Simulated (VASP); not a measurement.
# Dy3C: relaxation of cell and atoms with PBE

Crystal: Dy3C.

```
Dy C
1.0
     4.44035    0.00000    0.00000
     0.00000    4.44035    0.00000
     0.00000    0.00000    4.44035
Dy C
3 1
Direct
  0.00000 0.50000 0.50000
  0.50000 0.00000 0.50000
  0.50000 0.50000 0.00000
  0.50000 0.50000 0.50000
```

The cell was built from a structure type or drawn by symmetry, and may not be a known phase.

```yaml
Program: VASP 6.6.1
Task: relaxation of cell and atoms
Functional: PBE
Potentials_or_basis: VASP PAW PBE potentials, release 64 (Dy_3, C), 4f in core
Cutoff: 600 eV
k_mesh: 5 × 5 × 5
Occupations: gaussian, width 0.2 eV
Spin: no spin polarisation
Dipole_correction: no
Further_INCAR_settings: ALGO = Normal; EDIFF = 1e-07; IBRION = 2; EDIFFG = -0.08; NSW = 36; ISIF = 3
```

```json
{
 "Relaxed volume": "30.06 Å³/atom",
 "Relaxed cell": "a = 4.936 Å, b = 4.936 Å, c = 4.936 Å, α = 90.00°, β = 90.00°, γ = 90.00°",
 "Space group after relaxing (to 0.1 Å)": "Pm-3m (No. 221)",
 "Energy gained by relaxing": "601.1 meV/atom",
 "Ionic steps": "3",
 "Pressure after relaxing": "-0.2 GPa"
}
```

Step by step:
```tsv
step	energy change (eV)	largest force (eV/Å)	pressure (GPa)	volume (Å³)
1	0.0000	0.0000	30.08	87.55
2	-1.4321	0.0000	-8.43	150.62
3	-2.4044	0.0000	-0.21	120.24
```

Final structure:
```
Dy C
1.0
     4.93565    0.00000    0.00000
     0.00000    4.93565    0.00000
     0.00000    0.00000    4.93565
Dy C
3 1
Direct
  0.00000 0.50000 0.50000
  0.50000 0.00000 0.50000
  0.50000 0.50000 0.00000
  0.50000 0.50000 0.50000
```

Levels at points of the mesh, in eV from the Fermi level:
```
           k point  band 14  band 15  band 16  band 17  band 18  band 19
(0.00, 0.00, 0.00)    -0.56    -0.56    -0.56    -0.46    -0.46    -0.46
```

Run time: 38 s on 1 thread of AMD EPYC 9R45 96-Core Processor (Zen 5), on a shared host, peak memory 0.19 GiB.

Caveat: the electronic state changed during the relaxation; the volume moved by over 15 % at a fixed basis, so the end points are rough; the highest band isn't always empty, so the run may have too few bands; spin-orbit coupling is left out, which moves the levels of the heavy elements; the 4f electrons are frozen in the core, so they carry no moment and show no levels. Spin polarisation is off, so any magnetic state and its effect on volume and gap are missing.

A second look at the settings:

There is a warning in the output of the VASP run above:

```
Your highest band is occupied at some k-points! Unless you are
performing a calculation for an insulator or semiconductor, without
unoccupied bands, you have included TOO FEW BANDS!! Please increase
the parameter NBANDS in file INCAR to ensure that the highest band
is unoccupied at all k-points. It is always recommended to include
a few unoccupied bands to accelerate the convergence of
molecular-dynamics runs (even for insulators or semiconductors),
since the presence of unoccupied bands improves wavefunction
prediction and helps to suppress 'band-crossings'.
```

With 19 bands the highest one wasn't always empty. A run without an empty band can't tell whether further states should be occupied, and if they should, its results are off.

So the calculation was run again with this line in the INCAR, all else as before:

```
NBANDS = 27
```

The warning no longer appears.

|  | first run | second run |
| --- | --- | --- |
| relaxed volume per atom (Å³) | 30.06 | 30.06 |
| relaxed length of the first cell vector (Å) | 4.936 | 4.936 |

Here the values hardly move, which could only be known by checking.

Both runs used VASP 6.6.1, the later one in a build with local bug fixes. The second took 45 s on one core of an Intel Xeon 6975P-C, on a shared host.

The calculation was launched with:

```sh
cat potpaw_PBE.64/Dy_3/POTCAR potpaw_PBE.64/C/POTCAR > POTCAR
mpirun -np 1 vasp_std > vasp.out
```
